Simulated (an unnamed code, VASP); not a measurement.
# ZrSeS in two plane-wave programs, part 2 of 2

Aim: how closely do two programs agree when they are given the same cell, functional and k mesh? The cell is taken from a series of runs on this material, whose earlier steps may have relaxed, scaled, displaced or heated it; both programs get it as it stands.

VASP 6.6.1 and the unnamed code.

So far: Starting point; VASP: zone-centre phonons, PBEsol.

### 3. The unnamed code: zone-centre phonons, PBEsol

Level of this step: the unnamed code beside VASP: Kohn-Sham DFT, plane waves, PBEsol (unnamed code).

The unnamed code runs on its PAW soft_1 files.

The same cell, functional and mesh now go to the unnamed code, which takes its cutoff from its data sets.

input.yaml reads:

```yaml
crystal:
  lattice:
    - [3.832747517, 0.0, 0.0]
    - [-1.9163737585, 3.1915929962, 0.0]
    - [0.0, 0.0, 30.0]
  atoms:
    - { symbol: Zr, position: [-0.0009013048, -0.0018026096, 0.3350157876] }
    - { symbol: S, position: [0.3367757778, 0.6735515556, 0.3800501952] }
    - { symbol: Se, position: [0.664125527, 0.3282510539, 0.2816006839] }
  periodic: [true, true, false]
kpoints:
  mp_grid: { grid: [12, 12, 1] }
hamiltonian:
  xc: pbesol
  pseudopotentials: { kind: paw, paw: { folder: soft_1 }, xc_functional: pbe }
scf:
  occupations: { method: fixed }
output:
  eigenvalues: true
phonons:
  method: dfpt
```

On the command line:

```
$ dft run input.yaml --threads 4 --pin off --max-ram 16384MiB --backend cpu --events-out ev --progress --plain --runs-dir out
```

Numbers of over 12 decimals in the logs are rounded to 6 here.

Log:

```text
zone centre: on kpoints.mp_grid the ground state, and the responses unless they are solved on pairs of k-points, stand on 43 of the mesh's 144 k-points, reduced under 2 symmetry operations, with k and −k counted as one. Each operation leaves every solved displacement unchanged or reverses it
Engine: dft, aarch64-unknown-linux-gnu
Pseudopotentials: kind: paw
Pseudopotential: Zr, paw, valence charge 12, recommended cutoff 420 eV (normal), soft_1/Zr.paw
Pseudopotential: S, paw, valence charge 6, recommended cutoff 420 eV (normal), soft_1/S.paw
Pseudopotential: Se, paw, valence charge 16, recommended cutoff 420 eV (normal), soft_1/Se.paw
Functional definition: PBEsol
  exchange = pbesol_x
  correlation = pbesol_c
Crystal: 3 atoms, lattice volume = 366.977 Å³
Basis set: ecut = 420 eV, 7189 PW (Γ), exchange–correlation on 54×54×432 points (8 copies of the dense FFT grid, shifted against one another)
Bands: 21, of which v1, the nominal top of the filled ones, is band 17 counted from 1 (16 counted from 0)
Symmetry: 2 space group operations
k-points: 43 of 144 (time reversal used)
Non-local potential: Zr, projectors of the file, l = 0: 3, l = 1: 2, l = 2: 2, l = 3: 1
Non-local potential: S, projectors of the file, l = 0: 2, l = 1: 2, l = 2: 1
Non-local potential: Se, projectors of the file, l = 0: 2, l = 1: 2, l = 2: 3, l = 3: 1
PAW form: soft (Blöchl's): semilocal exchange-correlation on the pseudo side does not see the compensation charge
PAW frozen core: Zr, regenerated for the run's functional, and the local potential with it (the file was generated under x = pbe(κ = 0.804, μ = 0.219515), c = pbe(β = 0.066725))
PAW frozen core: S, regenerated for the run's functional, and the local potential with it (the file was generated under x = pbe(κ = 0.804, μ = 0.219515), c = pbe(β = 0.066725))
PAW frozen core: Se, regenerated for the run's functional, and the local potential with it (the file was generated under x = pbe(κ = 0.804, μ = 0.219515), c = pbe(β = 0.066725))
PAW one-centre angular grid: Zr, 590 points (default); XC on 64 Gauss nodes
PAW one-centre angular grid: S, 110 points (default); XC on 64 Gauss nodes
PAW one-centre angular grid: Se, 590 points (default); XC on 64 Gauss nodes
Initial density: superposition of atomic densities (neutral atoms: chi_scale 0, normalization atom)
Initial wavefunctions: pseudopotential atomic-orbital guess
Functional: x = pbesol(κ = 0.804, μ = 0.123457), c = pbesol(β = 0.046)
SCF iter   1: F=—  HF=-10442.746709 eV  |F-HF|=—  |Δ(HF+E_count)|=         —  Δρ=1.94e-2  dr2=2.22e0  ethr=3.10e-3  ⟨swp⟩=6.9  Hψ=5046  notcnv=0  defer=82
preconditioner: auto → none  [insulator: Δε(μ)=1.403 eV  Ē_g=8.197 eV  n_scr=16 (ndim 8)  ℏωp=7.8 eV  f_vac=0.767  ε∞_Penn≈1.9]
SCF iter   2: F=—  HF=-10442.185242 eV  |F-HF|=—  |Δ(HF+E_count)|=   5.61e-1  Δρ=1.02e-2  dr2=6.53e-1  ethr=3.10e-3  ⟨swp⟩=4.6  Hψ=2579  notcnv=0  defer=78
SCF iter   3: F=—  HF=-10442.118491 eV  |F-HF|=—  |Δ(HF+E_count)|=   6.68e-2  Δρ=5.91e-3  dr2=3.35e-1  ethr=1.92e-3  ⟨swp⟩=4.4  Hψ=1830  notcnv=0  defer=86
SCF iter   4: F=—  HF=-10442.071445 eV  |F-HF|=—  |Δ(HF+E_count)|=   4.70e-2  Δρ=3.03e-3  dr2=8.07e-2  ethr=9.85e-4  ⟨swp⟩=2.8  Hψ=1437  notcnv=0  defer=86
SCF iter   5: F=—  HF=-10442.081657 eV  |F-HF|=—  |Δ(HF+E_count)|=   1.02e-2  Δρ=2.44e-3  dr2=1.78e-1  ethr=2.37e-4  ⟨swp⟩=4.1  Hψ=1672  notcnv=0  defer=86
SCF iter   6: F=—  HF=-10442.068244 eV  |F-HF|=—  |Δ(HF+E_count)|=   1.34e-2  Δρ=1.35e-3  dr2=5.21e-2  ethr=2.37e-4  ⟨swp⟩=2.4  Hψ=1268  notcnv=0  defer=85
SCF iter   7: F=—  HF=-10442.062988 eV  |F-HF|=—  |Δ(HF+E_count)|=   5.26e-3  Δρ=3.88e-4  dr2=3.78e-3  ethr=1.53e-4  ⟨swp⟩=2.8  Hψ=1275  notcnv=0  defer=85
SCF iter   8: F=—  HF=-10442.062809 eV  |F-HF|=—  |Δ(HF+E_count)|=   1.79e-4  Δρ=9.06e-5  dr2=4.75e-5  ethr=1.11e-5  ⟨swp⟩=3.2  Hψ=1658  notcnv=0  defer=86
SCF iter   9: F=—  HF=-10442.062814 eV  |F-HF|=—  |Δ(HF+E_count)|=   5.26e-6  Δρ=4.76e-5  dr2=2.33e-5  ethr=1.40e-7  ⟨swp⟩=3.7  Hψ=2048  notcnv=0  defer=86
SCF iter  10: F=—  HF=-10442.062814 eV  |F-HF|=—  |Δ(HF+E_count)|=   3.71e-7  Δρ=2.31e-5  dr2=5.96e-6  ethr=6.86e-8  ⟨swp⟩=2.5  Hψ=1289  notcnv=0  defer=85
SCF iter  11: F=—  HF=-10442.062808 eV  |F-HF|=—  |Δ(HF+E_count)|=   5.22e-6  Δρ=9.00e-6  dr2=9.81e-7  ethr=1.75e-8  ⟨swp⟩=2.7  Hψ=1328  notcnv=0  defer=82
SCF iter  12: F=—  HF=-10442.062885 eV  |F-HF|=—  |Δ(HF+E_count)|=   7.69e-5  Δρ=1.12e-6  dr2=8.74e-9  ethr=2.88e-9  ⟨swp⟩=3.0  Hψ=1509  notcnv=0  defer=83
SCF iter  13: F=—  HF=-10442.062885 eV  |F-HF|=—  |Δ(HF+E_count)|=   1.50e-9  Δρ=3.83e-7  dr2=3.06e-10  ethr=2.57e-11  ⟨swp⟩=3.8  Hψ=2020  notcnv=0  defer=82
SCF iter  14: F=—  HF=-10442.062885 eV  |F-HF|=—  |Δ(HF+E_count)|=  1.93e-10  Δρ=1.99e-7  dr2=5.62e-10  ethr=1.00e-12  ⟨swp⟩=20.8  Hψ=9070  notcnv=0
SCF iter  15: F=—  HF=-10442.062885 eV  |F-HF|=—  |Δ(HF+E_count)|=  2.91e-11  Δρ=1.40e-7  dr2=3.52e-10  ethr=1.00e-12  ⟨swp⟩=2.0  Hψ=1371  notcnv=0
SCF iter  16: F=-10442.062885 eV  HF=-10442.062885 eV  |F-HF|=4.18e-11  |Δ(HF+E_count)|=  6.18e-11  Δρ=4.10e-8  dr2=2.35e-11  ethr=1.00e-12  ⟨swp⟩=8.9  Hψ=5866  notcnv=0
SCF 1 converged in 16 iterations: F = -10442.062885 eV  dr2 = 2.35e-11
  greatest PAW one-centre occupation: 1.000 electrons in one spin orbital (limit 2), on the Se atom at site 2 (counted from 0), in its partial waves of l = 2
DFPT response loops at Γ: preconditioner auto → none (the input reference at scf.mixing.eps_inf says where Resta's filter doesn't serve); β = 0.50; Broyden in place of MSR1
SCF converged after 16 iterations
Free energy (F): -10442.062885 eV
Harris-Foulkes:  -10442.062885 eV  (|F-HF|=4.18e-11)
Internal energy: -10442.062885 eV  (E = F + TS)
E sigma→0 (E₀):  -10442.062885 eV
Fermi energy:    -5.842160 eV
--- Per-component energies (eV) ---
  E_band       = -1005.189760
  E_kinetic    = 531.045672
  E_local      = -55597.406493  (includes V_loc(G=0)·N_el)
  E_nonlocal   = -243.816639
  E_hartree    = 27476.895796
  E_xc         = -326.176502
  E_vxc        = -355.074809  (∫ρ·V_xc dr)
  E_paw        = -5587.884365  (= ΣΔE_a)
  E_vpaw       = -293.728416  (= ΣTr[D̂ρ^β])
  E_aug_tail   = -0.000399  (compensation charges beyond the density's cutoff)
  E_ewald      = 23304.043923
  E_core_change = 1.236122  (= ΣΔE_core)
  E_smearing   = -0.000000  (= −TS)
  E_closure    = -0.000000  (closes the sum)
  Σ components = -10442.062885   (vs F -10442.062885, Δ=0.00e0)
--- Band table (eV; the first three rows and the last of 43) ---
  k-point 0: bands = [... 13 lower, -8.7574, -6.9577, -6.0420, -5.8422, -4.8340, -4.5765, -3.7745, -1.0782]
  k-point 1: bands = [... 13 lower, -8.9230, -6.8016, -6.3509, -6.3042, -4.5361, -4.5235, -3.6443, -1.4668]
  k-point 2: bands = [... 13 lower, -8.8373, -7.3872, -6.7233, -6.4946, -4.5996, -4.0289, -3.4085, -1.8829]
  k-point 42: bands = [... 13 lower, -8.7386, -8.2553, -7.9586, -7.2094, -4.1135, -3.5226, -3.2496, -1.6083]
--- Phonons (Γ-DFPT): 9 representative perturbations + reference, on 43 of 144 k-points (Σ response iterations 43) ---
  k mesh reduced under 2 symmetry operations, with k and −k counted as one. Each operation leaves every solved displacement unchanged or reverses it
  ASR residual: 6.812e-5 → 0.000e0 eV/Å²; symmetrization residual: 5.871e-6 eV/Å²
  ASR residual per site (eV/Å²): 6.81e-5 5.97e-5 6.63e-5
  Γ frequencies (cm⁻¹): 0.00 0.00 0.00 110.18 117.10 217.51 219.62 221.17 305.71
  non-analytic LO–TO correction: not included (Born effective charges unavailable; polar crystals: no LO–TO splitting at Γ)
```

Wall time 2.1 min (4 threads of Arm Neoverse V1, shared host); peak memory 1.6 GiB.

In the SCF lines HF is the Harris–Foulkes energy and dr2 the Hartree energy of the density residual, in eV; the loop may stop once dr2 is under the threshold and the program's other checks hold. Hψ counts applications of the Hamiltonian.

### 4. Differences

Known differences besides the potentials themselves: fixed occupations in the unnamed code, narrow Gaussian smearing in VASP; the unnamed code cuts the interaction across the vacuum, VASP repeats the sheet with a dipole correction (LDIPOL); the data sets hold 34 valence electrons in the unnamed code (on its PAW soft_1 files) and 24 in VASP; the cutoff is 420 eV in the unnamed code and 500 eV in VASP; the unnamed code makes its cores anew for this functional, VASP keeps those of its PBE data sets. Total energies have different zeros and are not compared.

Compared:

| quantity | unnamed code | VASP | difference |
| --- | --- | --- | --- |
| frequency 1 of the sorted lists (cm⁻¹) | 0.0 | -199.0 | +199.0 |

That frequency is where the two lists differ most. Here are all the zone-centre modes by rising frequency (cm⁻¹; imaginary ones negative). Three are rigid translations and should lie at zero:

| program | modes |
| --- | --- |
| unnamed code | 0.0, 0.0, 0.0, 110.2, 117.1, 217.5, 219.6, 221.2, 305.7 |
| VASP | -199.0, -0.4, -0.2, 111.4, 119.4, 218.1, 220.2, 234.9, 356.7 |

Not compared: the zone-centre modes one by one (VASP has an acoustic mode far from zero). Where the cell holds vacuum, a pressure given here is an average over it and none of the material.

### 5. Summary of results

```json
{"difference in frequency 1 of the sorted lists (zone-centre phonons, PBEsol)": "199 cm⁻¹"}
```

What this shows: The difference in frequency 1 of the sorted lists is 199 cm⁻¹ (zone-centre phonons, PBEsol). The data sets hold unlike numbers of valence electrons (34 in the unnamed code and 24 in VASP), so part of the differences may come from the potentials. What causes the difference of the zone-centre phonons, PBEsol pair stays open here. VASP runs on this material, other cells and data sets included, that failed, so that no pair exists: zone-centre phonons, PBEsol (timeout). Such differences can come from data sets, numerical settings and the points named under the comparisons, not from the functional's error against experiment.

### Rerun: the dipole correction in a response run

The run discussed here is shown in an earlier part, not in this one.

The input of VASP's phonon run of ZrSeS at PBEsol combines linear response (IBRION = 8) with the dipole correction (LDIPOL). VASP doesn't warn of that, but in this version the combination can spoil the modes that move atoms along the normal. The modes show it: a free slab can be moved in any direction at no cost, so three of them must be zero, yet only two lie within 10 cm⁻¹ of zero.

The rerun leaves the dipole correction out. Changes to INCAR:

```diff
-LDIPOL = .TRUE.
-IDIPOL = 3
-DIPOL = 0.5 0.5 0.332
-LVHAR = .TRUE.
-KPAR = 2
+KPAR = 16
```

KPAR shares the k points among the ranks. The runs side by side:

| run | LDIPOL |
| --- | --- |
| first run | on |
| rerun | off |
| finite displacements | on |

The modes in cm⁻¹, with imaginary ones negative and each column sorted, so that a row need not be the same vibration throughout:

| no. | first run | rerun | finite displacements | unnamed code, unchanged |
| --- | --- | --- | --- | --- |
| 1 | -199.0 | -0.1 | -0.1 | 0.0 |
| 2 | -0.4 | 0.0 | -0.1 | 0.0 |
| 3 | -0.2 | 0.0 | 0.0 | 0.0 |
| 4 | 111.4 | 111.0 | 111.1 | 110.2 |
| 5 | 119.4 | 117.9 | 118.0 | 117.1 |
| 6 | 218.1 | 218.1 | 218.1 | 217.5 |
| 7 | 220.2 | 220.2 | 220.2 | 219.6 |
| 8 | 234.9 | 221.6 | 221.7 | 221.2 |
| 9 | 356.7 | 305.6 | 306.2 | 305.7 |

Finite displacements (IBRION = 6) are an independent check, and do work with the dipole correction. Row by row, the rerun and that check differ by at most 0.7 cm⁻¹. Differences are taken before rounding. The first run was on 2 MPI ranks of Intel Xeon 6975P-C (Granite Rapids), shared host. The new runs used another build of VASP 6.6.1, on 16 MPI ranks of AMD EPYC (Zen 4) in a virtual machine, shared host.

Row by row, the first run and the rerun differ most at no. 1 (-199.0 against -0.1 cm⁻¹), no. 8 (234.9 against 221.6 cm⁻¹) and no. 9 (356.7 against 305.6 cm⁻¹). Row by row, the rerun and the unnamed code differ by at most 0.9 cm⁻¹. These values supersede the first ones. Other numbers and conclusions above still rest on the first settings, and may be off too.

[Lines on the potential files, build, host, timing and source positions are cut from VASP's logs without a mark.]

[Logs are printed without paths, hosts, clocks, repeated set-up lines and the standing remarks that a program may print on its own settings, such as how far it seeks lower states.]

[Hosts, paths, dates, database ids (printed as entryN), source tags and the programs' standing remarks are cut or masked in the printed files.]

[VASP runs that did not converge can be left out without a line of their own.]
